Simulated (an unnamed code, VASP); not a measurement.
# ZrTeSe in two plane-wave programs

Wanted: the spread between two codes on one cell, functional and k mesh. The cell is taken from a series of runs on this material, whose earlier steps may have relaxed, scaled, displaced or heated it; both programs get it as it stands.

Program: the unnamed code. Level of theory: plane waves, with VASP 6.6.1 beside it; PBE. Results are calculated unless marked as measured.

## 1. The structure

The cell holds 3 atoms: 1 Zr, 1 Se and 1 Te. Cell: a = 4.045 Å, b = 4.045 Å, c = 30.000 Å, α = 90.0°, β = 90.0°, γ = 120.0°. Vacuum lies along c.

## 2. VASP: zone-centre phonons, PBE, pair 1

Second derivatives magnify differences that forces hide, and they need a tight electronic threshold.

Lines of VASP's logs that name or quote its potential files are left out.

The input, INCAR:

```
SYSTEM = ZrTeSe
PREC = Accurate
ENCUT = 500
EDIFF = 1E-08
NELM = 120
ISMEAR = 0
SIGMA = 0.01
LREAL = .FALSE.
ALGO = Normal
GGA = PE
NBANDS = 18
LASPH = .TRUE.
LORBIT = 11
LWAVE = .FALSE.
LCHARG = .FALSE.
ISIF = 2
LDIPOL = .TRUE.
IDIPOL = 3
DIPOL = 0.5 0.5 0.332
LVHAR = .TRUE.
IBRION = 8
GGA_COMPAT = .FALSE.
EFERMI = MIDGAP
NELMDL = -8
KPAR = 2
```

The input, POSCAR:

```
ZrTeSe
1.0
    4.0445419623      0.0000000000      0.0000000000
   -2.0222709812      3.5026760860      0.0000000000
    0.0000000000      0.0000000000     30.0000000000
Zr Se Te
1 1 1
Direct
    0.0000000000      0.0000000000      0.3369330758
    0.3333333333      0.6666666667      0.3834386275
    0.6666666667      0.3333333333      0.2762949634
```

The input, KPOINTS:

```
Automatic mesh
0
Gamma
12 12 1
0 0 0
```

Potentials, in the order of the species: Zr_sv, Se and Te (PBE family, release 64).

Launch:

```console
> mpirun -np 2 vasp_std
```

Numbers of over 12 decimals in the logs are rounded to 6 here.

The log of the run:

```text
[banner, memory and clock lines left out]
running    2 mpi-ranks, on    1 nodes
 distrk:  each k-point on    1 cores,    2 groups
 distr:  one band on    1 cores,    1 groups

 POSCAR found type information on POSCAR ZrSeTe
 POSCAR found :  3 types and       3 ions
 LDA part: xc-table for (Slater+PW92), standard interpolation
 POSCAR, INCAR and KPOINTS ok, starting setup
 FFT: planning ... GRIDC
 FFT: planning ... GRID_SOFT
 FFT: planning ... GRID
 WAVECAR not read
 entering main loop
       N       E                     dE             d eps       ncg     rms          rms(c)
DAV:   1     0.157649748194E+03    0.15765E+03   -0.91230E+03   860   0.897E+02
DAV:   2     0.148273078755E+00   -0.15750E+03   -0.15460E+03   928   0.198E+02
DAV:   3    -0.192449238886E+02   -0.19393E+02   -0.19348E+02  1234   0.637E+01
DAV:   4    -0.200728666054E+02   -0.82794E+00   -0.82641E+00  1048   0.114E+01
DAV:   5    -0.201035449687E+02   -0.30678E-01   -0.30659E-01  1056   0.216E+00
DAV:   6    -0.201040670645E+02   -0.52210E-03   -0.52201E-03  1006   0.315E-01
DAV:   7    -0.201040802196E+02   -0.13155E-04   -0.13155E-04  1072   0.470E-02
DAV:   8    -0.201040807256E+02   -0.50595E-06   -0.50577E-06  1032   0.809E-03    0.112E+01
DAV:   9    -0.185095342260E+02    0.15945E+01   -0.65276E+00   758   0.126E+01    0.530E+00
DAV:  10    -0.184643667193E+02    0.45168E-01   -0.66839E-01   900   0.398E+00    0.221E+00
DAV:  11    -0.184566622265E+02    0.77045E-02   -0.93216E-02   944   0.165E+00    0.780E-01
DAV:  12    -0.184567200160E+02   -0.57790E-04   -0.10482E-02   966   0.688E-01    0.249E-01
DAV:  13    -0.184562267526E+02    0.49326E-03   -0.12342E-03  1080   0.255E-01    0.104E-01
DAV:  14    -0.184559267405E+02    0.30001E-03   -0.42932E-04   966   0.113E-01    0.502E-02
[...]
DAV:  24    -0.184562408428E+02   -0.55295E-05   -0.19422E-07   770   0.934E-04    0.200E-04
DAV:  25    -0.184562417896E+02   -0.94678E-06   -0.51142E-09   776   0.250E-04    0.800E-05
DAV:  26    -0.184562434524E+02   -0.16629E-05   -0.45059E-08   728   0.419E-04    0.114E-04
DAV:  27    -0.184562435788E+02   -0.12640E-06    0.47405E-10   784   0.100E-04    0.568E-05
DAV:  28    -0.184562437326E+02   -0.15375E-06    0.15096E-10   648   0.855E-05    0.144E-05
DAV:  29    -0.184562437488E+02   -0.16228E-07    0.12076E-09   592   0.276E-05    0.131E-05
DAV:  30    -0.184562437593E+02   -0.10550E-07    0.12013E-09   552   0.194E-05    0.877E-06
DAV:  31    -0.184562437637E+02   -0.43156E-08    0.12181E-09   506   0.116E-05
   1 F= -.18456244E+02 E0= -.18456244E+02  d E =-.142061E-95
 Linear response reoptimize wavefunctions to high precision
DAV:   1    -0.184562437651E+02   -0.14597E-08    0.12284E-09   660   0.594E-06
DAV:   2    -0.184562437652E+02   -0.39108E-10    0.12373E-09   466   0.178E-06
DAV:   3    -0.184562437652E+02    0.90949E-12    0.12294E-09   418   0.870E-07
 Linear response DOF=           6
 Linear response progress:
  Degree of freedom:   1/  6
       N       E                     dE             d eps       ncg     rms          rms(c)
RMM:   1    -0.720249635490E+00   -0.72025E+00    0.33179E+00  2781   0.154E+01
RMM:   2    -0.670857269632E+00    0.49392E-01   -0.26730E-01  4362   0.312E+00    0.207E-01
RMM:   3    -0.673081732544E+00   -0.22245E-02   -0.38488E-02  4919   0.955E-01    0.872E-02
RMM:   4    -0.675485641989E+00   -0.24039E-02   -0.69113E-03  6475   0.327E-01    0.544E-02
RMM:   5    -0.676002450635E+00   -0.51681E-03   -0.97416E-04  6571   0.118E-01    0.211E-02
RMM:   6    -0.675962414309E+00    0.40036E-04   -0.13281E-04  6898   0.528E-02    0.250E-03
RMM:   7    -0.675931447506E+00    0.30967E-04   -0.38160E-05  7107   0.267E-02    0.189E-03
RMM:   8    -0.675923396092E+00    0.80514E-05   -0.14411E-05  7260   0.160E-02    0.637E-04
RMM:   9    -0.675933586905E+00   -0.10191E-04   -0.85378E-06  7311   0.102E-02    0.298E-04
RMM:  10    -0.675935407708E+00   -0.18208E-05   -0.55206E-06  7315   0.672E-03    0.206E-04
RMM:  11    -0.675936193849E+00   -0.78614E-06   -0.39324E-06  7345   0.493E-03    0.173E-04
RMM:  12    -0.675936434693E+00   -0.24084E-06   -0.29340E-06  7405   0.374E-03    0.203E-04
[...]
RMM:  16    -0.771923887626E+00    0.57247E-05    0.31110E-07  1810   0.134E-03    0.695E-05
RMM:  17    -0.771921456259E+00    0.24314E-05    0.21984E-07  1801   0.991E-04    0.321E-05
RMM:  18    -0.771919645136E+00    0.18111E-05    0.34397E-07  1789   0.786E-04    0.186E-05
RMM:  19    -0.771918542255E+00    0.11029E-05    0.19881E-07  1784   0.638E-04    0.714E-06
RMM:  20    -0.771918407843E+00    0.13441E-06    0.18567E-07  1839   0.524E-04    0.112E-05
RMM:  21    -0.771918374226E+00    0.33618E-07    0.15017E-07  1861   0.435E-04    0.143E-05
RMM:  22    -0.771918387110E+00   -0.12885E-07    0.15608E-07  1847   0.366E-04    0.228E-05
RMM:  23    -0.771918494985E+00   -0.10787E-06    0.15618E-07  1774   0.314E-04    0.189E-05
RMM:  24    -0.771918646442E+00   -0.15146E-06    0.76334E-08  1756   0.272E-04    0.118E-05
RMM:  25    -0.771918677066E+00   -0.30624E-07    0.13603E-07  1808   0.234E-04    0.995E-06
RMM:  26    -0.771918753513E+00   -0.76447E-07    0.10437E-07  1736   0.204E-04    0.515E-06
RMM:  27    -0.771918845431E+00   -0.91919E-07    0.13624E-07  1728   0.179E-04    0.215E-06
[...]
RMM:  17    -0.829759922780E-01   -0.34559E-08    0.35707E-08  7063   0.214E-05    0.381E-06
 first order change of Fermi-energy  -0.73305E-01
 force on displaced ion       2 direction 1 :  -3.721   0.001   0.001
 Linear response progress:
  Degree of freedom:   4/  6
       N       E                     dE             d eps       ncg     rms          rms(c)
RMM:   1    -0.120512976217E+00   -0.12051E+00   -0.29955E-02  1738   0.136E+00
RMM:   2    -0.106858435677E+00    0.13655E-01   -0.78054E-03  1357   0.416E-01    0.192E-01
RMM:   3    -0.104898857022E+00    0.19596E-02   -0.56320E-03  1253   0.260E-01    0.139E-01
RMM:   4    -0.104682231395E+00    0.21663E-03   -0.38795E-04  1251   0.102E-01    0.630E-02
RMM:   5    -0.104821567855E+00   -0.13934E-03   -0.17487E-04  1518   0.472E-02    0.282E-02
RMM:   6    -0.104915097467E+00   -0.93530E-04   -0.55232E-05  1587   0.250E-02    0.134E-02
RMM:   7    -0.105003869810E+00   -0.88772E-04   -0.16218E-05  1569   0.148E-02    0.284E-03
RMM:   8    -0.105027281288E+00   -0.23411E-04    0.48176E-06  1674   0.741E-03    0.150E-03
RMM:   9    -0.105064464396E+00   -0.37183E-04   -0.14541E-06  1518   0.497E-03    0.995E-04
RMM:  10    -0.105082991472E+00   -0.18527E-04    0.35899E-06  1607   0.284E-03    0.397E-04
RMM:  11    -0.105094773962E+00   -0.11782E-04    0.18736E-06  1560   0.201E-03    0.225E-04
RMM:  12    -0.105095840749E+00   -0.10668E-05    0.24432E-06  1701   0.111E-03    0.158E-04
RMM:  13    -0.105096809266E+00   -0.96852E-06    0.13532E-06  1592   0.802E-04    0.860E-05
RMM:  14    -0.105096094191E+00    0.71508E-06    0.13529E-06  1610   0.501E-04    0.790E-05
[...]
RMM:  18    -0.105093474171E+00    0.21229E-06    0.10955E-07  1645   0.654E-05    0.671E-06
RMM:  19    -0.105093401466E+00    0.72705E-07    0.13652E-07  1574   0.415E-05    0.396E-06
RMM:  20    -0.105093361924E+00    0.39542E-07    0.85418E-08  1593   0.252E-05    0.248E-06
RMM:  21    -0.105093399270E+00   -0.37346E-07    0.35053E-08  1609   0.152E-05    0.142E-06
RMM:  22    -0.105093448224E+00   -0.48953E-07    0.22120E-08  1564   0.102E-05    0.770E-07
RMM:  23    -0.105093513058E+00   -0.64834E-07    0.20520E-08  1544   0.744E-06    0.522E-07
RMM:  24    -0.105093560478E+00   -0.47420E-07    0.65924E-09  1472   0.586E-06    0.279E-07
RMM:  25    -0.105093566430E+00   -0.59517E-08   -0.96957E-09  1207   0.465E-06    0.169E-07
 first order change of Fermi-energy  -0.13885E+01
 force on displaced ion       2 direction 3 :  -0.000   0.000  -0.736
 Linear response progress:
  Degree of freedom:   5/  6
       N       E                     dE             d eps       ncg     rms          rms(c)
RMM:   1    -0.477291647634E-01   -0.47729E-01   -0.69085E-03  6637   0.812E-01
RMM:   2    -0.444345873543E-01    0.32946E-02   -0.60805E-03  5427   0.291E-01    0.688E-02
RMM:   3    -0.445793187162E-01   -0.14473E-03   -0.59200E-04  5593   0.985E-02    0.464E-02
RMM:   4    -0.446774993799E-01   -0.98181E-04   -0.15454E-04  6027   0.412E-02    0.327E-02
RMM:   5    -0.448576700373E-01   -0.18017E-03   -0.47645E-05  5422   0.331E-02    0.468E-03
RMM:   6    -0.448552008875E-01    0.24691E-05   -0.14820E-05  6206   0.115E-02    0.337E-03
RMM:   7    -0.448565276545E-01   -0.13268E-05   -0.46620E-06  6495   0.564E-03    0.784E-04
RMM:   8    -0.448542923037E-01    0.22354E-05   -0.26481E-06  6683   0.252E-03    0.421E-04
RMM:   9    -0.448554752887E-01   -0.11830E-05   -0.20681E-06  6743   0.136E-03    0.210E-04
RMM:  10    -0.448556092020E-01   -0.13391E-06    0.91558E-07  6907   0.710E-04    0.120E-04
RMM:  11    -0.448558875650E-01   -0.27836E-06   -0.73891E-07  6767   0.413E-04    0.220E-05
RMM:  12    -0.448558926804E-01   -0.51154E-08    0.32547E-07  6965   0.229E-04    0.318E-05
RMM:  13    -0.448559251105E-01   -0.32430E-07   -0.26147E-07  7027   0.132E-04    0.230E-05
RMM:  14    -0.448559494921E-01   -0.24382E-07    0.10821E-07  7066   0.786E-05    0.162E-05
RMM:  15    -0.448560062595E-01   -0.56767E-07   -0.10030E-07  6366   0.545E-05    0.673E-06
RMM:  16    -0.448559914874E-01    0.14772E-07    0.29633E-08  6817   0.329E-05    0.408E-06
RMM:  17    -0.448559979700E-01   -0.64826E-08   -0.30566E-08  6925   0.208E-05    0.260E-06
 first order change of Fermi-energy  -0.28998E+00
 force on displaced ion       3 direction 1 :  -2.337  -0.000  -0.001
 Linear response progress:
  Degree of freedom:   6/  6
       N       E                     dE             d eps       ncg     rms          rms(c)
RMM:   1    -0.835765021184E-01   -0.83577E-01   -0.34421E-02  1779   0.108E+00
RMM:   2    -0.711292027198E-01    0.12447E-01   -0.69835E-03  1399   0.379E-01    0.218E-01
RMM:   3    -0.690375386180E-01    0.20917E-02   -0.59222E-03  1246   0.236E-01    0.872E-02
RMM:   4    -0.688436673590E-01    0.19387E-03   -0.39443E-04  1274   0.947E-02    0.650E-02
RMM:   5    -0.688964102323E-01   -0.52743E-04   -0.13078E-04  1551   0.422E-02    0.479E-02
RMM:   6    -0.689921547011E-01   -0.95744E-04   -0.45113E-05  1444   0.294E-02    0.183E-02
RMM:   7    -0.690828850797E-01   -0.90730E-04   -0.20653E-05  1510   0.183E-02    0.391E-03
RMM:   8    -0.691391859123E-01   -0.56301E-04   -0.11649E-05  1629   0.909E-03    0.254E-03
RMM:   9    -0.691701253273E-01   -0.30939E-04   -0.77501E-06  1614   0.467E-03    0.189E-03
RMM:  10    -0.691992135664E-01   -0.29088E-04   -0.45908E-06  1491   0.337E-03    0.676E-04
RMM:  11    -0.692171163769E-01   -0.17903E-04   -0.59059E-06  1513   0.249E-03    0.961E-04
RMM:  12    -0.692223675334E-01   -0.52512E-05   -0.69834E-06  1593   0.147E-03    0.191E-04
RMM:  13    -0.692251900911E-01   -0.28226E-05   -0.32651E-06  1586   0.101E-03    0.384E-04
RMM:  14    -0.692249750031E-01    0.21509E-06   -0.20836E-06  1592   0.718E-04    0.166E-04
RMM:  15    -0.692243548166E-01    0.62019E-06   -0.10090E-06  1541   0.486E-04    0.993E-05
RMM:  16    -0.692232633611E-01    0.10915E-05   -0.85829E-07  1603   0.300E-04    0.353E-05
RMM:  17    -0.692226473625E-01    0.61600E-06   -0.50463E-07  1652   0.156E-04    0.163E-05
RMM:  18    -0.692221884010E-01    0.45896E-06   -0.19817E-07  1614   0.985E-05    0.105E-05
RMM:  19    -0.692219473576E-01    0.24104E-06   -0.10859E-07  1612   0.594E-05    0.487E-06
RMM:  20    -0.692219373892E-01    0.99685E-08   -0.61978E-08  1660   0.333E-05    0.591E-06
 first order change of Fermi-energy  -0.10688E+01
 force on displaced ion       3 direction 3 :   0.000  -0.000  -1.724
 Linear response finished
```

Parts of OUTCAR (step 2):

```text
ion  position               nearest neighbor table
   1  0.000  0.000  0.337-   2 2.72   2 2.72   2 2.72   3 2.96   3 2.96   3 2.96
   2  0.333  0.667  0.383-   1 2.72   1 2.72   1 2.72
   3  0.667  0.333  0.276-   1 2.96   1 2.96   1 2.96

  LATTYP: Found a hexagonal cell.
 ALAT       =     4.0445419623
 C/A-ratio  =     7.4174035724

 Subroutine GETGRP returns: Found  6 space group operations
 (whereof  6 operations were pure point group operations)

The static configuration has the point symmetry C_3v.

 Found     19 irreducible k-points:

   k-points           NKPTS =     19   k-points in BZ     NKDIM =     19   number of bands    NBANDS=     18

   dimension x,y,z NGX =    30 NGY =   30 NGZ =  224
   dimension x,y,z NGXF=    60 NGYF=   60 NGZF=  448

   ENCUT  =  500.0 eV  36.75 Ry    6.06 a.u.   7.37  7.37 54.70*2*pi/ulx,y,z

   NELECT =      24.0000    total number of electrons

 k-points in reciprocal lattice and weights: Automatic mesh
   0.00000000  0.00000000  0.00000000       0.007
   0.08333333 -0.00000000  0.00000000       0.042
   0.16666667 -0.00000000  0.00000000       0.042
   0.25000000 -0.00000000  0.00000000       0.042
   0.33333333 -0.00000000  0.00000000       0.042
   0.41666667 -0.00000000  0.00000000       0.042
   0.50000000 -0.00000000  0.00000000       0.021
   0.08333333  0.08333333  0.00000000       0.042
   0.16666667  0.08333333  0.00000000       0.083
[...]
0.33333333  0.25000000  0.00000000       0.083
   0.33333333  0.33333333  0.00000000       0.014

 dipolmoment           0.000000      0.000000     -0.008309 electrons x Angstroem

 average (electrostatic) potential at core
       1 -87.9566       2 -61.0488       3 -96.6845

  Total       -1.8367765     -1.8367765      0.0225187      0.0000000      0.0000000      0.0000000
  in kB       -6.9243070     -6.9243070      0.0848913      0.0000000      0.0000000      0.0000000
  external PRESSURE =      -4.5879076 kB  Pullay stress =       0.0000000 kB

  energy-cutoff  :      500.00
  volume of cell :      425.00
      direct lattice vectors                 reciprocal lattice vectors
     4.044541962  0.000000000  0.000000000     0.247246786  0.142747998  0.000000000
    -2.022270981  3.502676086  0.000000000     0.000000000  0.285495997  0.000000000
     0.000000000  0.000000000 30.000000000     0.000000000  0.000000000  0.033333333

 POSITION                                       TOTAL-FORCE (eV/Angst)
 -----------------------------------------------------------------------------------
      0.00000      0.00000     10.10799         0.000000      0.000000      0.003154
     -0.00000      2.33512     11.50316        -0.000000     -0.000000      0.008190
      2.02227      1.16756      8.28885         0.000000      0.000000     -0.011344
 -----------------------------------------------------------------------------------
    total drift:                                0.000000      0.000000     -0.000031

 Eigenvectors and eigenvalues of the dynamical matrix
 ----------------------------------------------------

   1 f  =    9.492166 THz    59.641038 2PiTHz  316.624577 cm-1    39.256427 meV
             X         Y         Z           dx          dy          dz
      0.000000  0.000000 10.107992     0.000000   -0.000000   -0.983228
     -0.000000  2.335117 11.503159     0.000000    0.000000    0.132303
      2.022271  1.167559  8.288849    -0.000000   -0.000000    0.125530

   2 f  =    4.370122 THz    27.458284 2PiTHz  145.771565 cm-1    18.073362 meV
             X         Y         Z           dx          dy          dz
      0.000000  0.000000 10.107992    -0.000000   -0.000000    0.001767
     -0.000000  2.335117 11.503159     0.000000   -0.000000    0.695175
      2.022271  1.167559  8.288849    -0.000000    0.000000   -0.718839

   3 f  =    3.983707 THz    25.030371 2PiTHz  132.882173 cm-1    16.475282 meV
             X         Y         Z           dx          dy          dz
      0.000000  0.000000 10.107992    -0.370971    0.233584   -0.000000
     -0.000000  2.335117 11.503159     0.717838   -0.451991   -0.000000
      2.022271  1.167559  8.288849    -0.251361    0.158271    0.000000

   4 f  =    3.983707 THz    25.030371 2PiTHz  132.882173 cm-1    16.475282 meV
             X         Y         Z           dx          dy          dz
      0.000000  0.000000 10.107992     0.233584    0.370971   -0.000000
     -0.000000  2.335117 11.503159    -0.451991   -0.717838    0.000000
      2.022271  1.167559  8.288849     0.158271    0.251361   -0.000000

   5 f  =    2.525031 THz    15.865240 2PiTHz   84.225981 cm-1    10.442686 meV
             X         Y         Z           dx          dy          dz
      0.000000  0.000000 10.107992     0.599872   -0.377702   -0.000000
     -0.000000  2.335117 11.503159     0.104214   -0.065617   -0.000000
      2.022271  1.167559  8.288849    -0.587706    0.370042    0.000000

   6 f  =    2.525031 THz    15.865240 2PiTHz   84.225981 cm-1    10.442686 meV
             X         Y         Z           dx          dy          dz
      0.000000  0.000000 10.107992     0.377702    0.599872    0.000000
     -0.000000  2.335117 11.503159     0.065617    0.104214    0.000000
      2.022271  1.167559  8.288849    -0.370042   -0.587706    0.000000

   7 f/i=    0.003088 THz     0.019401 2PiTHz    0.102995 cm-1     0.012770 meV
             X         Y         Z           dx          dy          dz
      0.000000  0.000000 10.107992     0.488541   -0.258149    0.000000
     -0.000000  2.335117 11.503159     0.455359   -0.240615   -0.000000
      2.022271  1.167559  8.288849     0.579401   -0.306160   -0.000000

   8 f/i=    0.003088 THz     0.019401 2PiTHz    0.102995 cm-1     0.012770 meV
             X         Y         Z           dx          dy          dz
      0.000000  0.000000 10.107992    -0.258149   -0.488541   -0.000000
     -0.000000  2.335117 11.503159    -0.240615   -0.455359   -0.000000
      2.022271  1.167559  8.288849    -0.306160   -0.579401    0.000000

   9 f/i=    4.132878 THz    25.967639 2PiTHz  137.857974 cm-1    17.092203 meV
             X         Y         Z           dx          dy          dz
      0.000000  0.000000 10.107992    -0.000000    0.000000   -0.182370
     -0.000000  2.335117 11.503159    -0.000000    0.000000   -0.706561
      2.022271  1.167559  8.288849    -0.000000    0.000000   -0.683749

 ELASTIC MODULI CONTR FROM IONIC RELAXATION (kBar)
 Direction    XX          YY          ZZ          XY          YZ          ZX
 --------------------------------------------------------------------------------
 XX         -66.3486    -43.9150    -93.0806      0.0000     30.9115     -0.0000
 YY         -43.9150    -66.3486    -93.0806      0.0000    -30.9115      0.0000
 ZZ         -93.0806    -93.0806   -159.3952      0.0000     -0.0000      0.0000
 XY           0.0000      0.0000      0.0000    -11.2168      0.0000     27.7079
 YZ          30.9115    -30.9115     -0.0000      0.0000   -101.7665      0.0000
 ZX          -0.0000      0.0000      0.0000     27.7079      0.0000    -76.4245
 --------------------------------------------------------------------------------

 vacuum level on the upper side and lower side of the slab         2.075         2.181
```

## A fault in the set-up: the dipole correction in a response run

The input of VASP's phonon run in step 2 combines linear response (IBRION = 8) with the dipole correction (LDIPOL). VASP doesn't warn of that, but in this version the combination can spoil the modes that move atoms along the normal. The modes show it: a free slab can be moved in any direction at no cost, so three of them must be zero, yet only two lie within 10 cm⁻¹ of zero.

The rerun leaves the dipole correction out. Changes to INCAR:

```diff
-LDIPOL = .TRUE.
-IDIPOL = 3
-DIPOL = 0.5 0.5 0.332
-LVHAR = .TRUE.
-KPAR = 2
+KPAR = 8
```

KPAR shares the k points among the ranks. The runs of the test:

| run | LDIPOL |
| --- | --- |
| first run | on |
| rerun | off |
| finite displacements | on |

The modes in cm⁻¹, with imaginary ones negative and each column sorted, so that a row need not be the same vibration throughout:

| no. | first run | rerun | finite displacements |
| --- | --- | --- | --- |
| 1 | -137.9 | -0.1 | -0.1 |
| 2 | -0.1 | -0.1 | -0.1 |
| 3 | -0.1 | 0.0 | 0.0 |
| 4 | 84.2 | 84.2 | 84.3 |
| 5 | 84.2 | 84.2 | 84.3 |
| 6 | 132.9 | 132.9 | 132.9 |
| 7 | 132.9 | 132.9 | 132.9 |
| 8 | 145.8 | 147.3 | 147.2 |
| 9 | 316.6 | 215.3 | 215.5 |

Finite displacements (IBRION = 6) are an independent check, and do work with the dipole correction. Row by row, the rerun and that check differ by at most 0.3 cm⁻¹. Differences are taken before rounding. The first run was on 2 MPI ranks of Intel Xeon 6975P-C (Granite Rapids), shared host. The new runs used another build of VASP 6.6.1, on 8 MPI ranks of AMD EPYC (Zen 4) in a virtual machine, shared host.

Row by row, the first run and the rerun differ most at no. 1 (-137.9 against -0.1 cm⁻¹) and no. 9 (316.6 against 215.3 cm⁻¹). The new values replace the first ones. The other numbers above are still those of the first settings.

(Continued in part 2 of 2.)

[Lines on the potential files, build, host, timing and source positions are cut from VASP's logs without a mark.]

[Logs are printed without paths, hosts, clocks, repeated set-up lines and the standing remarks that a program may print on its own settings, such as how far it seeks lower states.]

[Hosts, paths, dates, database ids (printed as entryN), source tags and the programs' standing remarks are cut or masked in the printed files.]

[VASP runs that did not converge can be left out without a line of their own.]
